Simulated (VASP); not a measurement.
# Dynamics of NbP at finite temperature, part 3 of 5

Aim: follow NbP in time and read averages from the run. The start is a computed cell from the Materials Project.

VASP 6.6.1; PBE; plane waves and PAW (Nb_pv, P).

So far. Step 2 (Relax the host): The run ended after 4 ionic steps, 0.000 eV below its first step, once forces and stress met EDIFFG = -0.02.

### Step 3. Molecular dynamics, ensemble langevin, n steps 90 (continued)

Parts of OUTCAR (step 3):

```text
 Found      8 irreducible k-points:

   k-points           NKPTS =      8   k-points in BZ     NKDIM =      8   number of bands    NBANDS=    152

   dimension x,y,z NGX =    28 NGY =   28 NGZ =  126
   dimension x,y,z NGXF=    56 NGYF=   56 NGZF=  252

   ENCUT  =  220.0 eV  16.17 Ry    4.02 a.u.   9.44  9.44 41.99*2*pi/ulx,y,z

   NELECT =     256.0000    total number of electrons

 E-fermi :   7.1568

 k-point     1 :       0.0000    0.0000    0.0000
  band No.  band energies     occupation
    ...
    125       6.6426      1.95307
    126       6.7228      1.91761
    127       6.9093      1.71509
    128       7.1406      1.05886
    129       7.2133      0.79806
    130       7.3419      0.41435
    131       7.7456      0.02758
    132       7.8467      0.01335
    133       7.9116      0.00836
    134       8.0798      0.00248
    ...

 k-point     2 :       0.5000    0.0000   -0.0000
  band No.  band energies     occupation
    ...
    126       6.8114      1.84897
    127       7.0783      1.27716
    128       7.1625      0.97948
    129       7.2325      0.73216
    130       7.2961      0.53388
    131       7.4648      0.19355
    132       7.5506      0.10875
    133       7.9947      0.00459
    134       8.0299      0.00355
    135       8.1215      0.00183
    ...

  Total        5.9949280     13.0632563     14.4077442     -0.8119021      1.7269164      2.1548875
  in kB       18.6225517     40.5794973     44.7559938     -2.5220802      5.3644663      6.6939092
  external PRESSURE =      34.6526810 kB  Pullay stress =       0.0000000 kB

  energy-cutoff  :      220.00
  volume of cell :      515.77
      direct lattice vectors                 reciprocal lattice vectors
     5.030502622 -1.676834207 -5.732250194     0.298180940  0.149090470  0.043612890
    -1.676834207  5.030502622 -5.732250194     0.149090470  0.298180940  0.043612890
    -3.353668415 -3.353668415 34.393501165     0.074545235  0.074545235  0.043612890

 POSITION                                       TOTAL-FORCE (eV/Angst)
 -----------------------------------------------------------------------------------
      1.79143      0.04746      2.93993        -1.495942      1.005833     -2.181423
     -1.74829      3.47488      2.57752         2.411774     -0.282764      3.947919
     -1.61557      0.20064     14.32373        -1.054496     -0.237452     -0.215438
     -0.01222      1.66640      8.67080         0.791971      1.561281     -0.943947
      0.02835     -1.68295     20.05831        -0.183477      1.547727      0.240144
     -3.30198      1.67314     19.99989        -0.245469      0.830631      0.116212
     -0.04837      1.80415     -2.94074         0.678236      0.262078     -0.257290
      1.76719      3.59890     -8.51504         0.038379      0.020205     -2.672196
      0.16854      0.17059      5.65615        -2.062284      0.051392     -0.382233
      1.55209      1.92301     -0.08119         1.926238     -3.112067      0.405606
      1.64914     -1.61064     11.68890         1.482606      0.610002     -2.235383
     -1.57524      1.89975     11.42273        -0.878554     -2.113009      0.622855
     -1.82509     -1.56490     22.88075         1.824500      0.011927      1.085925
     -0.03666      0.21576     17.02167         1.295198     -0.877185      2.221218
      0.09006     -3.33635     28.43874        -0.808775      1.526282      2.777303
     -3.22571      0.02029     28.30359        -0.480055      1.564142      5.552458
      0.16091      1.96567      3.80570        -1.053348     -1.046443      0.006384
      3.38651     -1.59965      3.76134        -0.189965     -0.442745      0.023634
      1.77718      0.10080      9.76841        -0.925391     -1.308563     -2.006397
     -0.12135     -1.51402     15.36411         1.214297     -0.377486     -1.847299
     -1.58107      0.07766     21.01102        -0.826994     -0.861017     -1.678310
      1.75854     -3.16652     20.85527         0.719033     -2.579343     -1.037562
      3.25931      1.86982     -7.74211         1.122953     -1.292236      0.400462
      1.57269      0.08419     -1.97635         0.731204      1.839310     -0.641797
     -1.64827      4.90057     -4.95267         0.616449      1.471078      0.909892
      1.75926      1.77560     -4.83625        -1.659724     -0.113620     -2.534977
      1.69263     -1.50367      6.45337        -0.115612     -0.110422      1.547405
     -1.56251      1.75558      6.60216        -2.029175     -0.682473      0.848047
     -1.56245     -1.71641     18.30122        -1.435839      1.459037     -1.345199
     -0.07768      0.10612     12.45964         0.660408     -0.311269     -0.750838
      0.04999     -3.23819     23.73128        -0.353208      0.457015      0.741124
     -3.30899      0.07865     23.95249         0.276951      1.514943     -0.743547
 -----------------------------------------------------------------------------------
    total drift:                               -0.008109     -0.015213     -0.027250

  FREE ENERGIE OF THE ION-ELECTRON SYSTEM (eV)
  ---------------------------------------------------
  free  energy   TOTEN  =      -272.6696899665 eV

  energy  without entropy=     -271.9004433123  energy(sigma->0) =     -272.28506664

[... 7 further parts left out ...]
```

The trajectory, sampled:

| time (fs) | T (K) | potential (meV/atom) |
| --- | --- | --- |
| 2.0 | 1591 | 0.0 |
| 14.0 | 1071 | 68.3 |
| 26.0 | 794 | 135.9 |
| 38.0 | 834 | 142.8 |
| 50.0 | 907 | 152.6 |
| 62.0 | 886 | 164.6 |
| 74.0 | 1108 | 150.8 |
| 86.0 | 1324 | 125.5 |
| 96.0 | 1258 | 134.7 |
| 108.0 | 1469 | 142.2 |
| 120.0 | 1437 | 143.1 |
| 132.0 | 1194 | 155.5 |
| 144.0 | 1239 | 172.5 |
| 156.0 | 1467 | 192.5 |
| 168.0 | 1404 | 190.9 |
| 180.0 | 1496 | 189.0 |

Mean square displacement at the end: Nb 0.037 Å², P 0.030 Å².

Positions (Å) and forces (eV/Å) at 180.0 fs:

```xyz
32
Lattice="5.031 -1.677 -5.732 -1.677 5.031 -5.732 -3.354 -3.354 34.394" Properties=species:S:1:pos:R:3:forces:R:3 pbc="T T T"
Nb    1.791    0.047    2.940   -1.496    1.006   -2.181
Nb   -1.748    3.475    2.578    2.412   -0.283    3.948
Nb   -1.616    0.201   14.324   -1.054   -0.237   -0.215
Nb   -0.012    1.666    8.671    0.792    1.561   -0.944
Nb    0.028   -1.683   20.058   -0.183    1.548    0.240
Nb   -3.302    1.673   20.000   -0.245    0.831    0.116
Nb   -0.048    1.804   -2.941    0.678    0.262   -0.257
Nb    1.767    3.599   -8.515    0.038    0.020   -2.672
Nb    0.169    0.171    5.656   -2.062    0.051   -0.382
Nb    1.552    1.923   -0.081    1.926   -3.112    0.406
Nb    1.649   -1.611   11.689    1.483    0.610   -2.235
Nb   -1.575    1.900   11.423   -0.879   -2.113    0.623
Nb   -1.825   -1.565   22.881    1.825    0.012    1.086
Nb   -0.037    0.216   17.022    1.295   -0.877    2.221
Nb    0.090   -3.336   28.439   -0.809    1.526    2.777
Nb   -3.226    0.020   28.304   -0.480    1.564    5.552
P     0.161    1.966    3.806   -1.053   -1.046    0.006
P     3.387   -1.600    3.761   -0.190   -0.443    0.024
P     1.777    0.101    9.768   -0.925   -1.309   -2.006
P    -0.121   -1.514   15.364    1.214   -0.377   -1.847
P    -1.581    0.078   21.011   -0.827   -0.861   -1.678
P     1.759   -3.167   20.855    0.719   -2.579   -1.038
P     3.259    1.870   -7.742    1.123   -1.292    0.400
P     1.573    0.084   -1.976    0.731    1.839   -0.642
P    -1.648    4.901   -4.953    0.616    1.471    0.910
P     1.759    1.776   -4.836   -1.660   -0.114   -2.535
P     1.693   -1.504    6.453   -0.116   -0.110    1.547
P    -1.563    1.756    6.602   -2.029   -0.682    0.848
P    -1.562   -1.716   18.301   -1.436    1.459   -1.345
P    -0.078    0.106   12.460    0.660   -0.311   -0.751
P     0.050   -3.238   23.731   -0.353    0.457    0.741
P    -3.309    0.079   23.952    0.277    1.515   -0.744
```

This step gave:

```yaml
electronic_cycles: 516
electrons: 256
mean_temperature_over_the_second_half: 1373 K
mean_potential_energy_over_the_second_half: -8.546 eV/atom
```

From every step, with the plain mean of all displacements taken off; figures from the saved frames alone differ a little. Mean square displacement against time:

| time (fs) | Nb (Å²) | P (Å²) |
| --- | --- | --- |
| 10 | 0.0041 | 0.0116 |
| 20 | 0.0133 | 0.0279 |
| 30 | 0.0235 | 0.0312 |
| 40 | 0.0298 | 0.0324 |
| 50 | 0.0333 | 0.0352 |
| 60 | 0.0353 | 0.0346 |
| 70 | 0.0343 | 0.0292 |
| 80 | 0.028 | 0.0229 |
| 90 | 0.0209 | 0.0264 |
| 100 | 0.0183 | 0.0326 |
| 110 | 0.0174 | 0.0341 |
| 120 | 0.0193 | 0.0329 |
| 130 | 0.0239 | 0.0308 |
| 140 | 0.0268 | 0.0334 |
| 150 | 0.0287 | 0.0398 |
| 160 | 0.032 | 0.0414 |
| 170 | 0.0361 | 0.0362 |

No pair distribution is given: the count made for it misses images in a cell this skewed or flat.

Measured cost of the runs behind these results (VASP, PBE, NbP), all on 4 MPI ranks of Intel Xeon 6975P-C (Granite Rapids), shared host:

| run | atoms | k-mesh | cutoff | wall time |
| --- | --- | --- | --- | --- |
| cell relaxation | 4 | 8×8×8 | 350 eV | 31 s |
| dynamics of 90 steps | 32 | 2×2×2 | 220 eV | 52 min |
| dynamics of 120 steps | 32 | 2×2×2 | 220 eV | 1.6 h |

### A check: the k mesh of a metal's dynamics

The dynamics of NbP at PBE with ALGO = Veryfast has a 2×2×2 mesh on 32 atoms. A supercell needs fewer k points than a small cell, but a metal's forces depend on its Fermi surface, which so few points may not resolve. VASP doesn't warn of that. Single points on the positions of the run's POSCAR and of its CONTCAR, with a tighter EDIFF, measure it:

| k mesh | r.m.s. force error at CONTCAR (meV/Å) | energy at CONTCAR less that at POSCAR (meV/atom) | wall time |
| --- | --- | --- | --- |
| 2×2×2 | 19.1 | 189.0 | 5.5 min on 4 ranks, 2 runs |
| 3×3×3 | 4.3 | 189.3 | 11 min on 4 ranks, 2 runs |
| 4×4×4 | 0.7 | 189.7 | 16 min on 8 ranks, 2 runs |
| 5×5×5 | 0.2 | 189.7 | 28 min on 8 ranks, 2 runs |
| 6×6×6 | reference | 189.7 | 30 min on 16 ranks, 2 runs |

On the first mesh the force components are off by 19 meV/Å (1.3 % of the r.m.s. force), and the energy difference by 0.7 meV/atom. On 4×4×4 those errors are 0.73 meV/Å (0.05 % of the r.m.s. force) and 0.0 meV/atom.

Below, "first run" is the dynamics of NbP at PBE with ALGO = Veryfast. The rerun repeats the dynamics from the same start on the 4×4×4 mesh. Changes from the first run's INCAR to the rerun's:

```diff
-KPAR = 4
+KPAR = 32
```

The rerun's KPOINTS:

```
Automatic mesh
0
Gamma
4 4 4
0 0 0
```

KPAR sets how the ranks divide the work, and VASP may round the number of bands up to suit it. The runs side by side (means are over each run's second half):

| run | k mesh | mean temperature (K) | mean potential energy above the first step (meV/atom) | r.m.s. displacement at the end, less the common drift (Å) | wall time |
| --- | --- | --- | --- | --- | --- |
| first run | 2×2×2 | 1373 | 164.2 | 0.18 | 52 min on 4 ranks |
| the same again | 2×2×2 | 1373 | 164.2 | 0.18 | 38 min on 16 ranks |
| rerun | 4×4×4 | 1375 | 164.6 | 0.18 | 84 min on 32 ranks |

The first run was on 4 MPI ranks of Intel Xeon 6975P-C (Granite Rapids), shared host. The later ones used another build of VASP 6.6.1, on AMD EPYC (Zen 3, Zen 4 and Zen 5) in virtual machines on shared hosts, so their times compare only roughly.

The mean temperature goes from 1373 to 1375 K, the mean potential energy above the first step goes from 164.2 to 164.6 meV/atom and the r.m.s. displacement at the end, less the common drift stays at 0.18 Å. Values from runs this short scatter by chance, so the single points are the cleaner test. By them the first mesh's error is small beside the scatter of so short a run. Later steps weren't repeated from the new trajectory.

(Part 3 of 5 ends here.)

[Lines on the potential files, build, host, timing and source positions are cut from VASP's logs without a mark.]

[Logs are printed without paths, hosts, clocks, repeated set-up lines and the standing remarks that a program may print on its own settings, such as how far it seeks lower states.]

[Hosts, paths, dates, database ids (printed as entryN), source tags and the programs' standing remarks are cut or masked in the printed files.]

[Runs that stopped without an error message from VASP are left out.]
